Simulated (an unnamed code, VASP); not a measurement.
# MoS2 in two plane-wave programs, part 2 of 2

One calculation is typed for both programs; each brings its own data sets. How far apart do they land? The cell is taken from a series of runs on this material, whose earlier steps may have relaxed, scaled, displaced or heated it; both programs get it as it stands.

VASP 6.6.1 and the unnamed code.

So far: The starting structure; VASP: G0W0 gap, PBE.

## (3) the unnamed code: G0W0 gap, PBE

Level of this step: the unnamed code beside VASP: G0W0 on Kohn-Sham DFT, plane waves, PBE (unnamed code).

The unnamed code runs on its default PAW (the set named soft_2) files.

The same cell, functional and mesh now go to the unnamed code, which takes its cutoff from its data sets.

The input, input.yaml:

```yaml
crystal:
  lattice:
    - [3.1579598862, 0.0, 0.0]
    - [-1.5789799431, 2.7348734856, 0.0]
    - [0.0, 0.0, 12.2880904366]
  atoms:
    - { symbol: Mo, position: [0.3333333333, 0.6666666667, 0.25] }
    - { symbol: Mo, position: [0.6666666667, 0.3333333333, 0.75] }
    - { symbol: S, position: [0.3333333333, 0.6666666667, 0.6226282261] }
    - { symbol: S, position: [0.6666666667, 0.3333333333, 0.1226282261] }
    - { symbol: S, position: [0.3333333333, 0.6666666667, 0.8773717739] }
    - { symbol: S, position: [0.6666666667, 0.3333333333, 0.3773717739] }
kpoints:
  mp_grid: { grid: [6, 6, 2] }
hamiltonian:
  xc: pbe
scf:
  occupations: { method: fixed }
gw:
  n_empty_bands: 175
  ecut_chi: 80
  qp_bands: [v2, c2]
  qp_kpoints: band_edges
  screening: { model: contour_deformation }
```

On the command line:

```console
dft run input.yaml --threads 3 --pin off --max-ram 92160MiB --backend cuda --devices 1 --max-vram 13GiB --events-out ev --progress --plain --runs-dir out
```

Numbers of over 12 decimals in the logs are rounded to 6 here.

The log of the run:

```text
GPUs: using 1 of 1 available (devices: 1).
Engine: dft, x86_64-unknown-linux-gnu
Pseudopotentials: kind: paw
Pseudopotential: Mo, paw, valence charge 14, recommended cutoff 420 eV (normal), Mo.paw
Pseudopotential: S, paw, valence charge 6, recommended cutoff 420 eV (normal), S.paw
Functional definition: PBE
  parameter kappa = 0.804
  parameter beta = 0.066725
  exchange = pbe_x(kappa = kappa, mu = beta*pi^2/3)
  correlation = pbe_c(beta = beta)
device memory: the entry about to start is reckoned to put 1.1 GiB on a device that reports 43.9 GiB free (of which the cap on the GPU budget leaves the run 13.0 GiB)
GPU FFT provider: cuFFT
GPU libraries: cuBLAS 13.8.2, cuFFT 12.4.0, cuSOLVER 12.3.4
Crystal: 6 atoms, lattice volume = 106.128 Å³
Basis set: ecut = 420 eV, 2057 PW (Γ)
Bands: 32, of which v1, the nominal top of the filled ones, is band 26 counted from 1 (25 counted from 0)
Symmetry: 24 space group operations
Space group: P63/mmc (ITA 194), of the structure as read, at distance tolerance 4.7e-5 Å
k-points: 14 of 72
Non-local potential: Mo, projectors of the file, l = 0: 3, l = 1: 2, l = 2: 2, l = 3: 1
Non-local potential: S, projectors of the file, l = 0: 2, l = 1: 2, l = 2: 2
PAW form: soft (Blöchl's): semilocal exchange-correlation on the pseudo side does not see the compensation charge
PAW one-centre angular grid: Mo, 590 points (default); XC on 64 Gauss nodes
PAW one-centre angular grid: S, 110 points (default); XC on 64 Gauss nodes
Initial density: superposition of atomic densities (neutral atoms: chi_scale 0, normalization atom), corrected by the library's trained network
Initial wavefunctions: pseudopotential atomic-orbital guess
GPU buffer pool allocated for 51840 grid points (all kernels)
GPU transforms: local potential and band sums: pruned to the plane-wave sphere, on 24×24×90
Functional: x = pbe(κ = 0.804, μ = 0.219515), c = pbe(β = 0.066725)
SCF iter   1: F=—  HF=-13525.509746 eV  |F-HF|=—  |Δ(HF+E_count)|=         —  Δρ=5.53e-3  dr2=7.62e-3  ethr=1.77e-3  ⟨swp⟩=5.0  Hψ=1665  notcnv=0  defer=42
preconditioner: auto → Resta (q_TF=auto, 2.422 Å⁻¹)  ε∞=8.7  [insulator: Δε(μ)=0.878 eV  Ē_g=7.793 eV  n_scr=26 (ndim 8)  ℏωp=21.6 eV  f_vac=0.015  ε∞_Penn≈8.7]
SCF iter   2: F=—  HF=-13525.518801 eV  |F-HF|=—  |Δ(HF+E_count)|=   9.06e-3  Δρ=3.17e-3  dr2=2.41e-3  ethr=1.47e-5  ⟨swp⟩=2.1  Hψ=843  notcnv=0  defer=54
SCF iter   3: F=—  HF=-13525.523589 eV  |F-HF|=—  |Δ(HF+E_count)|=   4.79e-3  Δρ=5.69e-4  dr2=8.15e-4  ethr=4.64e-6  ⟨swp⟩=2.0  Hψ=694  notcnv=0  defer=54
SCF iter   4: F=—  HF=-13525.523505 eV  |F-HF|=—  |Δ(HF+E_count)|=   8.44e-5  Δρ=1.19e-4  dr2=1.22e-5  ethr=1.57e-6  ⟨swp⟩=2.1  Hψ=559  notcnv=0  defer=38
SCF iter   5: F=—  HF=-13525.523516 eV  |F-HF|=—  |Δ(HF+E_count)|=   1.08e-5  Δρ=5.15e-5  dr2=2.27e-6  ethr=2.35e-8  ⟨swp⟩=2.0  Hψ=623  notcnv=0  defer=3
SCF iter   6: F=—  HF=-13525.523518 eV  |F-HF|=—  |Δ(HF+E_count)|=   2.12e-6  Δρ=8.79e-6  dr2=1.08e-7  ethr=4.36e-9  ⟨swp⟩=2.0  Hψ=647  notcnv=0  defer=3
SCF iter   7: F=-13525.523518 eV  HF=-13525.523518 eV  |F-HF|=6.46e-10  |Δ(HF+E_count)|=   6.37e-8  Δρ=2.31e-6  dr2=7.13e-9  ethr=1.92e-10  ⟨swp⟩=4.3  Hψ=1278  notcnv=0
SCF 1 converged in 7 iterations: F = -13525.523518 eV  dr2 = 7.13e-9
  greatest PAW one-centre occupation: 0.998 electrons in one spin orbital (limit 2), on the Mo atom at site 0 (counted from 0), in its partial waves of l = 0
device memory: the entry about to start is reckoned to put 1.2 GiB (of the 1.3 GiB reckoned in all, the device holds 0.1 GiB already) on a device that reports 43.8 GiB free (of which the cap on the GPU budget leaves the run 12.9 GiB)
NSCF: frozen V_eff on 14 k-points, pencils in batches of 32, up to order 128
the band table was solved once the SCF had ended and its energy, with any forces and stress, was formed, with the checks that follow a solve (1776 applications of the Hamiltonian). They found nothing against the state; the energy, forces and stress were not computed again (output.eigenvalues in the input reference)
device memory: the entry about to start is reckoned to put 4.0 GiB on a device that reports 43.9 GiB free (of which the cap on the GPU budget leaves the run 13.0 GiB)
NSCF: frozen V_eff on 14 k-points
G₀W₀ screening: q 1/14
[... further progress lines ...]
SCF converged after 7 iterations
Free energy (F): -13525.523518 eV
Harris-Foulkes:  -13525.523518 eV  (|F-HF|=6.46e-10)
Internal energy: -13525.523518 eV  (E = F + TS)
E sigma→0 (E₀):  -13525.523518 eV
Fermi energy:    11.053476 eV
--- Per-component energies (eV) ---
  E_band       = -304.799155
  E_kinetic    = 1313.310652
  E_local      = -3898.373913  (includes V_loc(G=0)·N_el)
  E_nonlocal   = 398.456308
  E_hartree    = 1499.702246
  E_xc         = -757.593258
  E_vxc        = -810.822817  (∫ρ·V_xc dr)
  E_paw        = -8803.129050  (= ΣΔE_a)
  E_vpaw       = -306.770217  (= ΣTr[D̂ρ^β])
  E_aug_tail   = 0.000077  (compensation charges beyond the density's cutoff)
  E_ewald      = -3277.896581
  E_smearing   = -0.000000  (= −TS)
  E_closure    = 0.000000  (closes the sum)
  Σ components = -13525.523518   (vs F -13525.523518, Δ=0.00e0)
--- Band table (eV; the first three rows and the last of 14) ---
  k-point 0: bands = [... 22 lower, 8.9343, 9.8691, 9.8697, 11.0535, 13.1791, 13.1791, 13.2080, 13.2080, ... 2 higher]
  k-point 1: bands = [... 22 lower, 8.9102, 8.9102, 10.7817, 10.7817, 13.1843, 13.1843, 13.1843, 13.1843, ... 2 higher]
  k-point 2: bands = [... 22 lower, 8.9919, 9.8397, 9.8927, 10.2761, 12.5529, 12.9251, 12.9424, 13.1254, ... 2 higher]
  k-point 13: bands = [... 22 lower, 8.1608, 8.1608, 10.3594, 10.3594, 12.1390, 12.1390, 13.3483, 13.3483, ... 2 higher]
--- G₀W₀: contour deformation, 7 samples at zero and on the imaginary axis and 1 off it, 72 q-points, 175 empty bands' worth ---
  eigenvalues of the whole cell's RPA ε∞ on this k-mesh (on a slab, of 1 + 4πα/V) = 6.3747, 15.4205, 15.4205; static W/v taken at q = 0 is 0.067674
  bands read: the sum over 201 bands ends inside a degenerate multiplet in 7 slots, whose members it reads at an even weight; the widest, k=1: bands 199 to 202 (counted from 1) at 3/4 each
  gw.qp_kpoints: band_edges: 12 of 14 stored k-points solved, in 1 pass; an edge of the gap read off the rows below is read off those points alone
    valence top: of the k-points left out ik 7 came nearest to being solved in a further pass, in band 25 (counted from 1, as in the quasiparticle table): it holds the edge there only if its correction is more favourable than any solved in that band by at least 1.320 eV; those differ by 0.382 eV
    conduction bottom: of the k-points left out ik 5 came nearest to being solved in a further pass, in band 27 (counted from 1, as in the quasiparticle table): it holds the edge there only if its correction is more favourable than any solved in that band by at least 0.710 eV; those differ by 0.281 eV
    ik  band        ε_KS         Σx   Σc(E_QP)       V_xc       Z   E_QP_lin       E_QP  E_QP is
     0    25      9.8697   -18.5746     2.2760   -16.1664  0.7496     9.7372     9.7375  root
     0    26     11.0535   -19.7541     0.7984   -19.1877  0.7431    11.2850    11.2855  root
     0    27     13.1791   -13.7919    -4.0848   -18.5266  0.7435    13.8379    13.8289  root
     0    28     13.1791   -13.7919    -4.0848   -18.5266  0.7435    13.8379    13.8289  root
     1    25     10.7817   -19.4414     1.0632   -18.5506  0.7443    10.9538    10.9541  root
     1    26     10.7817   -19.4414     1.0632   -18.5506  0.7443    10.9538    10.9541  root
     1    27     13.1843   -13.7374    -4.0794   -18.4597  0.7433    13.8360    13.8271  root
     1    28     13.1843   -13.7374    -4.0794   -18.4597  0.7433    13.8360    13.8271  root
     2    25      9.8927   -18.5955     2.2340   -16.2446  0.7496     9.7756     9.7759  root
     2    26     10.2761   -19.4217     1.1706   -18.4339  0.7407    10.4583    10.4588  root
     2    27     12.5529   -13.5903    -3.8589   -17.9982  0.7444    13.1077    13.1020  root
     2    28     12.9251   -14.1023    -3.8779   -18.5699  0.7356    13.5228    13.5148  root
     3    25     10.2246   -19.4006     1.3111   -18.2430  0.7410    10.3778    10.3782  root
     3    26     10.2246   -19.4006     1.3111   -18.2430  0.7410    10.3778    10.3782  root
     3    27     12.7617   -13.8720    -3.9976   -18.4650  0.7428    13.3644    13.3570  root
     3    28     12.7617   -13.8720    -3.9976   -18.4650  0.7428    13.3644    13.3570  root
     4    25      9.2349   -18.5715     1.5802   -17.0840  0.7324     9.3274     9.3277  root
     4    26      9.4997   -19.0627     1.5147   -17.6744  0.7353     9.6257     9.6260  root
     4    27     12.4485   -14.2358    -4.0876   -18.9404  0.7410    13.0732    13.0655  root
     4    28     12.5661   -15.3437    -4.1061   -20.1512  0.7350    13.2781    13.2675  root
     6    25      9.6447   -17.7101     1.5857   -16.0801  0.7495     9.6004     9.6004  root
     6    26      9.7687   -18.4240     1.4686   -17.0045  0.7453     9.8178     9.8178  root
     6    27     12.6903   -16.6715    -4.4780   -21.9589  0.7266    13.5158    13.4996  root
     6    28     12.7370   -16.6385    -4.5067   -21.9503  0.7257    13.5586    13.5421  root
[...]
12    25     10.2847   -19.1172     0.7560   -18.5957  0.7429    10.5185    10.5191  root
    12    26     10.4541   -19.5298     0.6975   -19.1029  0.7429    10.7239    10.7246  root
    12    27     12.1375   -16.1316    -3.7404   -20.5724  0.7388    12.8465    12.8378  root
    12    28     12.1375   -16.1316    -3.7404   -20.5724  0.7388    12.8465    12.8378  root
    13    25     10.3594   -19.2717     0.7221   -18.7998  0.7431    10.6089    10.6096  root
    13    26     10.3594   -19.2717     0.7221   -18.7998  0.7431    10.6089    10.6096  root
    13    27     12.1390   -16.1263    -3.7398   -20.5660  0.7388    12.8475    12.8388  root
    13    28     12.1390   -16.1263    -3.7398   -20.5660  0.7388    12.8475    12.8388  root
```

Run time: 22 s. Hardware: 1 × NVIDIA H100 80GB HBM3 (shared by up to 6 runs) with 3 threads of AMD EPYC 7R13 (Zen 3), shared host; peak memory 1.2 GiB.

## (4) Comparison

Known differences besides the potentials themselves: fixed occupations in the unnamed code, narrow Gaussian smearing in VASP; the cutoff is 420 eV in the unnamed code and 370 eV in VASP; the unnamed code integrates over frequency by contour deformation, VASP on a grid of NOMEGA points; the unnamed code's G0W0 levels solve the quasiparticle equation, VASP's are linearised. Total energies have different zeros and are not compared.

Compared:

| quantity | unnamed code | VASP | difference |
| --- | --- | --- | --- |
| G0W0 gap on the mesh (eV) | 1.17 | 1.25 | -0.07 |
| Kohn-Sham gap under it (eV) | 0.88 | 0.88 | 0.00 |

VASP's log warns that its frequency grid doesn't suit quasiparticle energies on this mesh.

## (5) Results

```json
{
  "difference in G0W0 gap on the mesh (G0W0 gap, PBE)": "-0.074 eV"
}
```

**Reading.** The difference in G0W0 gap on the mesh is -0.074 eV (G0W0 gap, PBE). How closely two codes agree says nothing of how well the functional describes the real material.

## Correction: the frequency grid was too coarse

The run discussed here is from an earlier part, so its input isn't shown above.

The log of VASP's G0W0 run flags a fault:

```text
 -----------------------------------------------------------------------------
|                                                                             |
|           W    W    AA    RRRRR   N    N  II  N    N   GGGG   !!!           |
|           W    W   A  A   R    R  NN   N  II  NN   N  G    G  !!!           |
|           W    W  A    A  R    R  N N  N  II  N N  N  G       !!!           |
|           W WW W  AAAAAA  RRRRR   N  N N  II  N  N N  G  GGG   !            |
|           WW  WW  A    A  R   R   N   NN  II  N   NN  G    G                |
|           W    W  A    A  R    R  N    N  II  N    N   GGGG   !!!           |
|                                                                             |
|     Automatic setting of frequency mesh for GW failed. Frequency mesh       |
|     properly not suitable for determining QP energies. Consider             |
|     increasing number of kpoints.                                           |
|                                                                             |
 -----------------------------------------------------------------------------
```

With NOMEGA = 64 and the range left to VASP, the grid reaches 382 eV, and near 10 eV its points lie 0.59 eV apart. Its first step, 0.69 eV, is too large beside a starting gap of 0.88 eV. The warning suggests more k points, but the grid itself can be refined on the same mesh. A coarse grid also brings a wide broadening, because the default CSHIFT goes as OMEGAMAX/NOMEGA, and that shifts the quasiparticle levels.

The rerun takes more frequencies, sets the end of the grid's dense part (OMEGAMAX), and fixes CSHIFT so that grid and broadening can be tested one at a time. After a fresh ground state and empty bands, the GW step runs with these changes:

```diff
-NOMEGA = 64
+NOMEGA = 384
+MAXMEM = 1400
+OMEGAMAX = 30
+CSHIFT = 0.2
```

MAXMEM only caps each rank's memory. Started by `mpirun -np 16 vasp_std`, it gives these band edges in OUTCAR:

```text
 k-point   1 :       0.0000    0.0000    0.0000
  band No.  KS-energies  QP-energies   sigma(KS)   V_xc(KS)     V^pw_x(r,r')   Z            occupation Imag(sigma)
    ...
     26       7.5870       7.8287     -15.9579     -16.2823     -16.8413       0.7451       2.0000       0.0205
    ...
 k-point   5 :       0.1667    0.1667    0.0000
  band No.  KS-energies  QP-energies   sigma(KS)   V_xc(KS)     V^pw_x(r,r')   Z            occupation Imag(sigma)
    ...
     27       8.4623       8.9980     -14.3024     -15.0132     -10.8266       0.7536       0.0000      -0.0347
```

All runs of the test:

| run | NOMEGA | OMEGAMAX (eV) | CSHIFT (eV) | spacing near 10 eV (eV) | grid warning | gap (eV) |
| --- | --- | --- | --- | --- | --- | --- |
| first run | 64 | default | default | 0.59 | yes | 1.247 |
| the same again | 64 | default | default | 0.59 | yes | 1.247 |
| test | 192 | 30 | 0.4 | 0.31 | no | 1.182 |
| test | 192 | 30 | 0.2 | 0.31 | no | 1.170 |
| rerun | 384 | 30 | 0.2 | 0.15 | no | 1.169 |

Doubling the grid from 192 to 384 points moves the gap by 1 meV, and the warning is gone. Halving the broadening from 0.4 to 0.2 eV moves it by 12 meV. That leaves about 0.02 eV of doubt from the frequency integration. The first run was on 8 MPI ranks of Intel Xeon Platinum 8375C at 2.90GHz (Ice Lake), shared host. The new runs used another build of VASP 6.6.1, on 16 MPI ranks of AMD EPYC (Zen 3) in a virtual machine, shared host.

The quasiparticle gap on this mesh is 1.17 eV, not 1.25 eV: the first grid put it 0.08 eV (7 %) too high. The GW correction to the starting gap is +0.29 eV in place of +0.37 eV. Any other number that rests on VASP's first quasiparticle levels is still that of the coarse grid. Convergence in the bands, the response cutoff and the k mesh is a separate matter, which this test doesn't settle.

Beside the unnamed code, whose run is unchanged:

| quantity (eV) | unnamed code | VASP, first | VASP, rerun | difference, first | difference, rerun |
| --- | --- | --- | --- | --- | --- |
| G0W0 gap | 1.17 | 1.25 | 1.17 | -0.07 | 0.00 |

The two programs' G0W0 gaps were 0.07 eV apart, and now agree to 0.01 eV. Most of the first difference came from VASP's frequency grid.

[Lines on the potential files, build, host, timing and source positions are cut from VASP's logs without a mark.]

[Logs are printed without paths, hosts, clocks, repeated set-up lines and the standing remarks that a program may print on its own settings, such as how far it seeks lower states.]

[Hosts, paths, dates, database ids (printed as entryN), source tags and the programs' standing remarks are cut or masked in the printed files.]
